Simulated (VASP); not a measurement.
# OsBrCl in VASP: further runs

OsBrCl is run at these levels: PBEsol, LDA; tasks: relaxation of cell and atoms.

All numbers are computed with VASP 6.6.1; they aren't measurements. Logs are shortened: lines on timing, memory, paths and dates and some standing lists are left out, and cuts for length are marked.

## (1) The cell of the first run

The cell holds a slab with vacuum, 3 atoms: a = 3.561 Å, b = 3.561 Å, c = 30.361 Å, α = 90.00°, β = 90.00°, γ = 120.00°.

## (2) Relaxation of cell and atoms, PBEsol

INCAR

```
ALGO = Normal ; DIPOL = 0.5 0.5 0.296
EDIFF = 1E-7 ; EDIFFG = -0.005
ENCUT = 600 ; GGA = PS
IBRION = 2 ; IDIPOL = 3
ISIF = 3 ; ISMEAR = -1
LASPH = T ; LCHARG = F
LDIPOL = T ; LREAL = F
LWAVE = F ; NELM = 80
NSW = 80 ; PREC = Accurate
SIGMA = 0.02
```

KPOINTS

```
k-points
0
Gamma
  12 12 1
```

POSCAR

```
OsBrCl
1.0
    3.5611439399      0.0000000000      0.0000000000
   -1.7805719700      3.0840411185      0.0000000000
    0.0000000000      0.0000000000     30.3612913624
Os Cl Br
1 1 1
Direct
    0.3333333333      0.6666666667      0.2895944245
    0.6666666667      0.3333333333      0.3507390944
    0.6666666667      0.3333333333      0.2489567184
```

Potentials or basis: VASP PAW PBE potentials, release 64 (Os, Cl, Br).

Started as:

```sh
> cat potpaw_PBE.64/Os/POTCAR potpaw_PBE.64/Cl/POTCAR potpaw_PBE.64/Br/POTCAR > POTCAR
> mpirun -np 1 vasp_std > vasp.out
```

OUTCAR:

```text
EDIFF = 1E-7
   EDIFFG = -0.005
   ENCUT = 600
   GGA = PS
   IBRION = 2
   ISIF = 3
   ISMEAR = -1
   LASPH = T
   LREAL = F
   NELM = 80
   NSW = 80
   PREC = Accurate

 ion  position               nearest neighbor table
   1  0.333  0.667  0.290-   3 2.40   3 2.40   3 2.40   2 2.77   2 2.77   2 2.77
   2  0.667  0.333  0.351-   1 2.77   1 2.77   1 2.77
   3  0.667  0.333  0.249-   1 2.40   1 2.40   1 2.40

  LATTYP: Found a hexagonal cell.
 ALAT       =     3.5611439399
 C/A-ratio  =     8.5257130503

  Lattice vectors:

 A1 = (   3.5611439399,   0.0000000000,   0.0000000000)
 A2 = (  -1.7805719700,   3.0840411185,   0.0000000000)
 A3 = (   0.0000000000,   0.0000000000,  30.3612913624)

Analysis of symmetry for initial positions (statically):
=====================================================================
 Subroutine PRICEL returns:
 Original cell was already a primitive cell.

 Routine SETGRP: Setting up the symmetry group for a
 hexagonal supercell.

 Subroutine GETGRP returns: Found  6 space group operations
 (whereof  6 operations were pure point group operations)
 out of a pool of 24 trial point group operations.

The static configuration has the point symmetry C_3v.

Analysis of symmetry for dynamics (positions and initial velocities):
=====================================================================
 Subroutine PRICEL returns:
 Original cell was already a primitive cell.

 Routine SETGRP: Setting up the symmetry group for a
 hexagonal supercell.

 Subroutine GETGRP returns: Found  6 space group operations
 (whereof  6 operations were pure point group operations)
 out of a pool of 24 trial point group operations.

The dynamic configuration has the point symmetry C_3v.

 Subroutine INISYM returns: Found  6 space group operations
 (whereof  6 operations are pure point group operations),
 and found     1 'primitive' translations

----------------------------------------------------------------------------------------

                                     Primitive cell

  volume of cell :     333.4494

  direct lattice vectors                    reciprocal lattice vectors
     3.561143940  0.000000000  0.000000000     0.280808644  0.162124946  0.000000000
    -1.780571970  3.084041119  0.000000000     0.000000000  0.324249892  0.000000000
     0.000000000  0.000000000 30.361291362     0.000000000  0.000000000  0.032936675
[... 136 lines left out ...]
  Total       -1.5705772     -1.5705772     -1.1864132      0.0000000      0.0000000     -0.0000000
  in kB       -7.5464022     -7.5464022     -5.7005481      0.0000000      0.0000000     -0.0000000
  external PRESSURE =      -6.9311175 kB  Pullay stress =       0.0000000 kB
[... 92 lines left out ...]
  FREE ENERGIE OF THE ION-ELECTRON SYSTEM (eV)
  ---------------------------------------------------
  free  energy   TOTEN  =       -13.7337137752 eV

  energy  without entropy=      -13.7337092960  energy(sigma->0) =      -13.73371154

[... ionic steps 4 to 12 ...]

--------------------------------------- Ionic step       13  -------------------------------------------

 number of electron      21.9999999 magnetization

------------------------ aborting loop because EDIFF is reached ----------------------------------------
[... 32 lines left out ...]
--------------------------------------- Ionic step       14  -------------------------------------------

 number of electron      21.9999999 magnetization

 dipolmoment          -0.000000      0.000000      0.162646 electrons x Angstroem

------------------------ aborting loop because EDIFF is reached ----------------------------------------

  FORCE on cell =-STRESS in cart. coord.  units (eV):
  Direction    XX          YY          ZZ          XY          YZ          ZX
  --------------------------------------------------------------------------------------
  -------------------------------------------------------------------------------------
  Total       -0.0090810     -0.0090810     -0.0017648      0.0000000      0.0000000      0.0000000
  in kB       -0.0451537     -0.0451537     -0.0087750      0.0000000      0.0000000      0.0000000
  external PRESSURE =      -0.0330274 kB  Pullay stress =       0.0000000 kB
[... 24 lines left out ...]
--------------------------------------- Ionic step       15  -------------------------------------------

 number of electron      21.9999999 magnetization

 dipolmoment           0.000000      0.000000      0.162704 electrons x Angstroem

 Free energy of the ion-electron system (eV)
  ---------------------------------------------------
  ext. energy  EPLUGINS =         0.00000000
  ---------------------------------------------------
  free energy    TOTEN  =       -13.73604716 eV

  energy without entropy =      -13.73604295  energy(sigma->0) =      -13.73604505

 E-fermi :  -2.3864     XC(G=0):  -2.3457

 val. band max:       -2.5435139755   @ k =   0.3333   0.3333   0.0000
 cond. band min:      -2.2218707283   @ k =   0.5000   0.0000   0.0000
 fundamental gap:      0.3216432472
 Fermi energy:        -2.3864486315

 k-point     1 :       0.0000    0.0000    0.0000
  band No.  band energies     occupation
      1     -21.3676      2.00000
      2     -18.2925      2.00000
      3     -10.4757      2.00000
      4      -8.9885      2.00000
      5      -8.9885      2.00000
      6      -6.3321      2.00000
      7      -5.8949      2.00000
      8      -5.8949      2.00000
      9      -3.7711      2.00000
     10      -3.4298      2.00000
     11      -3.4298      2.00000
     12      -1.7345      0.00000
     13      -1.7345      0.00000
     14      -1.1958      0.00000
[... 313 lines left out ...]
      4     -10.1803      2.00000
      5      -9.0791      2.00000
      6      -7.4417      2.00000
      7      -7.0482      2.00000
      8      -6.5347      2.00000
      9      -4.8281      2.00000
     10      -3.9962      2.00000
     11      -2.5435      1.99922
     12      -1.6691      0.00000
     13      -1.3807      0.00000
     14       1.5440      0.00000
     15       2.0303      0.00000

------------------------ aborting loop because EDIFF is reached ----------------------------------------

 vacuum level on the upper side and lower side of the slab       (xc-potential included)         1.278        -1.436

  FORCE on cell =-STRESS in cart. coord.  units (eV):
  Direction    XX          YY          ZZ          XY          YZ          ZX
  --------------------------------------------------------------------------------------
  -------------------------------------------------------------------------------------
  Total        0.0016411      0.0016411      0.0023842     -0.0000000     -0.0000000     -0.0000000
  in kB        0.0081607      0.0081607      0.0118562     -0.0000000     -0.0000000     -0.0000000
  external PRESSURE =       0.0093925 kB  Pullay stress =       0.0000000 kB
[... 18 lines left out ...]
  FREE ENERGIE OF THE ION-ELECTRON SYSTEM (eV)
  ---------------------------------------------------
  free  energy   TOTEN  =       -13.7360471568 eV

  energy  without entropy=      -13.7360429486  energy(sigma->0) =      -13.73604505

 reached required accuracy - stopping structural energy minimisation

 vacuum level on the upper side and lower side of the slab         3.159         0.401
```

It took 32 min on 1 thread of AMD EPYC 7R43 (Zen 3), shared host; peak memory 0.55 GiB.

What came out:

```yaml
Free_energy: -13.7360 eV
Relaxed_cell: a = 3.513 Å, b = 3.513 Å, c = 30.141 Å, α = 90.00°, β = 90.00°, γ = 120.00°
Space_group_after_relaxing_to_0.1_Å: P3m1 (No. 156)
Energy_gained_by_relaxing: 9.3 meV/atom
Ionic_steps: 15
Largest_force_after_relaxing: 0.003 eV/Å
Band_gap_on_the_k_mesh: 0.32 eV (least direct gap 0.81 eV)
```

Forces in eV/Å, atoms in the order of the input:
```
Os   0.000  0.000  0.003
Cl   0.000  0.000 -0.001
Br   0.000  0.000 -0.002
```

The path:
| step | energy change (eV) | largest force (eV/Å) | pressure (GPa) | volume (Å³) |
| --- | --- | --- | --- | --- |
| 1 | 0.0000 | 0.4551 | -0.69 | 333.45 |
| 2 | 0.0277 | 1.3080 | 1.09 | 310.77 |
| 3 | -0.0256 | 0.2793 | -0.04 | 323.80 |
| 4 | -0.0256 | 0.2880 | -0.02 | 323.61 |
| 5 | -0.0275 | 0.1129 | 0.02 | 321.54 |
| 6 | -0.0279 | 0.0103 | 0.01 | 322.14 |
| 7 | -0.0279 | 0.0102 | 0.01 | 322.11 |
| 8 | -0.0279 | 0.0081 | -0.01 | 322.27 |
| 9 | -0.0279 | 0.0061 | 0.00 | 322.19 |
| 10 | -0.0279 | 0.0064 | 0.00 | 322.22 |
| 11 | -0.0279 | 0.0072 | 0.00 | 322.25 |
| 12 | -0.0279 | 0.0069 | 0.00 | 322.23 |
| 13 | -0.0279 | 0.0067 | 0.00 | 322.22 |
| 14 | -0.0279 | 0.0067 | 0.00 | 322.22 |
| 15 | -0.0279 | 0.0032 | 0.00 | 322.19 |

Final structure:
```cif
data_structure
_symmetry_space_group_name_H-M 'P 1'
_symmetry_Int_Tables_number 1
_cell_length_a 3.5133
_cell_length_b 3.5133
_cell_length_c 30.1409
_cell_angle_alpha 90.000
_cell_angle_beta 90.000
_cell_angle_gamma 120.000
_cell_volume 322.19
loop_
_atom_site_label
_atom_site_type_symbol
_atom_site_fract_x
_atom_site_fract_y
_atom_site_fract_z
_atom_site_occupancy
Os1 Os 0.33333 0.66667 0.28979 1
Cl1 Cl 0.66667 0.33333 0.35044 1
Br1 Br 0.66667 0.33333 0.24906 1
```

Caveat: the relaxation moved the vacuum too, so the length across it says nothing of the material; the PAW data sets were made with another functional, which shifts forces and pressure a little; spin-orbit coupling is left out, which moves the levels of the heavy elements.

## (3) Relaxation of cell and atoms, LDA

INCAR

```
  PREC = Accurate
  ENCUT = 600
  EDIFF = 1E-7
  ISMEAR = -1
  SIGMA = 0.02
  LREAL = False
  LASPH = True
  NELM = 60
  ALGO = Normal
  ISIF = 3
  LWAVE = False
  LCHARG = False
  LDIPOL = True
  IDIPOL = 3
  DIPOL = 0.5 0.5 0.296
  GGA = CA
  IBRION = 2
  NSW = 80
  EDIFFG = -0.005
```

KPOINTS

```
regular mesh
0
Gamma
  12 12 1
```

POSCAR is that of step 2.

Potentials or basis: VASP PAW LDA potentials, release 64 (Os, Cl, Br).

Started as:

```sh
> cat potpaw_LDA.64/Os/POTCAR potpaw_LDA.64/Cl/POTCAR potpaw_LDA.64/Br/POTCAR > POTCAR
> mpirun -np 1 vasp_std > vasp.out
```

It took 26 min on 1 thread of AMD EPYC 7R43 (Zen 3), shared host; peak memory 0.39 GiB.

Results (log left out):

| Property | Result |
| --- | --- |
| Free energy | -14.6895 eV |
| Relaxed cell | a = 3.486 Å, b = 3.486 Å, c = 30.015 Å, α = 90.00°, β = 90.00°, γ = 120.00° |
| Space group after relaxing (to 0.1 Å) | P3m1 (No. 156) |
| Energy gained by relaxing | 23.5 meV/atom |
| Ionic steps | 14 |
| Band gap on the k mesh | 0.30 eV (least direct gap 0.81 eV) |

The path:
```tsv
step	energy change (eV)	largest force (eV/Å)	pressure (GPa)	volume (Å³)
1	0.0000	0.7272	-1.10	333.45
2	0.0873	2.3309	2.04	297.83
3	-0.0647	0.4399	-0.07	318.49
4	-0.0647	0.4546	-0.05	318.19
5	-0.0694	0.2016	0.02	314.99
6	-0.0705	0.0122	0.00	315.95
7	-0.0705	0.0153	0.00	315.90
8	-0.0705	0.0081	0.00	315.88
9	-0.0705	0.0052	0.00	315.86
10	-0.0705	0.0056	0.00	315.87
11	-0.0705	0.0069	0.00	315.87
12	-0.0705	0.0060	0.00	315.87
13	-0.0705	0.0057	0.00	315.87
14	-0.0705	0.0020	0.00	315.92
```

Final structure:
```cif
data_structure
_symmetry_space_group_name_H-M 'P 1'
_symmetry_Int_Tables_number 1
_cell_length_a 3.4862
_cell_length_b 3.4862
_cell_length_c 30.0148
_cell_angle_alpha 90.000
_cell_angle_beta 90.000
_cell_angle_gamma 120.000
_cell_volume 315.92
loop_
_atom_site_label
_atom_site_type_symbol
_atom_site_fract_x
_atom_site_fract_y
_atom_site_fract_z
_atom_site_occupancy
Os1 Os 0.33333 0.66667 0.28990 1
Cl1 Cl 0.66667 0.33333 0.35027 1
Br1 Br 0.66667 0.33333 0.24912 1
```

Levels at points of the mesh, in eV from the valence-band top:
```
           k point  band 9  band 10  band 11  band 12  band 13  band 14
(0.00, 0.00, 0.00)   -1.29    -0.90    -0.90     0.78     0.78     1.33
(0.50, 0.00, 0.00)   -2.44    -0.64    -0.64     0.30     1.08     2.85
```

Caveat: the relaxation moved the vacuum too, so the length across it says nothing of the material; spin-orbit coupling is left out, which moves the levels of the heavy elements.

Follow-up:

A setting needs another look in one of the VASP runs behind these results (OsBrCl, LDA, 12×12×1 mesh). ISIF = 3 relaxes the whole cell, including the vector across the vacuum. That length has no physical value to relax to, so the relaxed volume means nothing, and if the vacuum shrinks the periodic images begin to interact. Only the in-plane vectors should relax.

So the calculation was run again with this line in the INCAR, all else as before:

```
LATTICE_CONSTRAINTS = .TRUE. .TRUE. .FALSE.
```

|  | first run | second run |
| --- | --- | --- |
| length of the vector across the vacuum (Å) | 30.015 | 30.361 |
| relaxed length of the first cell vector (Å) | 3.486 | 3.486 |
| relaxed length of the second cell vector (Å) | 3.486 | 3.486 |
| gap on the k mesh (eV) | 0.30 | 0.30 |

The first run's third vector and volume are artefacts of the relaxation. The in-plane vectors agree to 0.002 Å, so those stand.

Both runs used VASP 6.6.1, the later one in a build with local bug fixes that don't change this comparison. The second took 15 min on one core of an Intel Xeon 6975P-C, on a shared host.
